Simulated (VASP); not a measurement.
Wanted: the native input for a VASP 6.6.1 run.

| Item | Value |
| --- | --- |
| Task | G0W0 quasiparticle levels |
| Functional | PBE |
| Potentials or basis | VASP PAW PBE potentials, release 64 (Pb_d_GW, O_GW) |
| Cutoff | 500 eV |
| k mesh | 4 × 4 × 4 |
| Occupations | gaussian, width 0.01 eV |
| Spin | no spin polarisation |
| Dipole correction | no |
| GW scheme | G0W0 |
| GW iterations | 1 |
| Cutoff of the response function | 80 |
| Frequency points | 48 |
| Empty bands | 71 |
| Further INCAR settings | ALGO = EVGW0; EDIFF = 1e-08; NBANDS = 82 |

The system is PbO.

```
Pb O
1.0
     0.00000    2.79878    2.79878
     2.79878    0.00000    2.79878
     2.79878    2.79878    0.00000
Pb O
1 1
Direct
  0.00000 0.00000 0.00000
  0.25000 0.25000 0.25000
```

The input as run:

POSCAR

```
PbO
1.0
    0.0000000000      2.7987768025      2.7987768025
    2.7987768025      0.0000000000      2.7987768025
    2.7987768025      2.7987768025      0.0000000000
Pb O
1 1
Direct
    0.0000000000      0.0000000000      0.0000000000
    0.2500000000      0.2500000000      0.2500000000
```

INCAR.step1

```
  PREC = Accurate
  ENCUT = 500
  EDIFF = 1E-8
  ISMEAR = 0
  SIGMA = 0.01
  LREAL = False
  LASPH = True
  NELM = 60
  ALGO = Normal
  LWAVE = True
  LCHARG = False
  GGA = PE
```

INCAR.step2

```
  PREC = Accurate
  ENCUT = 500
  EDIFF = 1E-8
  ISMEAR = 0
  SIGMA = 0.01
  LREAL = False
  LASPH = True
  NELM = 1
  ALGO = Exact
  LWAVE = True
  LCHARG = False
  GGA = PE
  NBANDS = 82
  LOPTICS = True
  ISTART = 1
```

INCAR.step3

```
  PREC = Accurate
  ENCUT = 500
  EDIFF = 1E-8
  ISMEAR = 0
  SIGMA = 0.01
  LREAL = False
  LASPH = True
  ALGO = EVGW0
  LWAVE = False
  LCHARG = False
  GGA = PE
  NELMGW = 1
  NBANDS = 82
  ENCUTGW = 80.0
  NOMEGA = 48
  PRECFOCK = Fast
  ISTART = 1
  NBANDSGW = 19
```

KPOINTS

```
regular mesh
0
Gamma
  4 4 4
```

Potentials or basis: VASP PAW PBE potentials, release 64 (Pb_d_GW, O_GW).

The run is started by

```sh
$ cat potpaw_PBE.64/Pb_d_GW/POTCAR potpaw_PBE.64/O_GW/POTCAR > POTCAR
$ cp INCAR.step1 INCAR
$ mpirun -np 1 vasp_std > vasp.out
$ cp INCAR.step2 INCAR
$ mpirun -np 1 vasp_std > vasp.out
$ cp INCAR.step3 INCAR
$ mpirun -np 1 vasp_std > vasp.out
```

It gave:

```
Band gap on the k mesh, mean-field level : 0.43 eV, indirect (least direct gap 0.61 eV)
Quasiparticle gap                        : 1.06 eV
Least direct quasiparticle gap           : 1.43 eV
```

Caveat: the k points lie up to 0.49 Å⁻¹ apart; screening cutoff and mesh are small and nothing is extrapolated, so the quasiparticle values aren't converged; spin-orbit coupling is left out, which moves the levels of the heavy elements.

It took 120 s on 1 thread of Intel Xeon 6975P-C (shared host), peak memory 0.39 GiB.

Refining the calculation:

There is a warning in the output of the VASP run above:

```
Automatic setting of frequency mesh for GW failed. Frequency mesh
properly not suitable for determining QP energies. Consider
increasing number of kpoints.
```

The frequency grid, with NOMEGA = 48 and OMEGAMAX left to VASP, is too coarse for a Kohn–Sham gap of 0.43 eV. The warning speaks of k-points, but it appears when OMEGAMAX/NOMEGA is more than about half the Kohn–Sham gap, and a denser frequency grid ends it on the same k mesh.

So the calculation was run again with these lines in the INCAR, all else as before:

```
NOMEGA = 160
OMEGAMAX = 30
```

The warning no longer appears. A third run, with NOMEGA = 256, tests whether that is enough.

|  | first run | second run | third run |
| --- | --- | --- | --- |
| quasiparticle gap (eV) | 1.06 | 0.19 | 0.17 |
| least direct quasiparticle gap (eV) | 1.43 | 0.53 | 0.50 |

The coarse grid made the gap 0.87 eV wider than the second run's. Refining further moves it by only 0.02 eV, so about 0.17 eV is the value to keep from these settings. The k mesh, the bands and the response cutoff are unchanged, so this says nothing about their convergence.

All runs used VASP 6.6.1, the later ones in a build with local bug fixes that don't change this comparison. The second took 149 s on one core of an Intel Xeon Platinum 8375C, on a shared host.
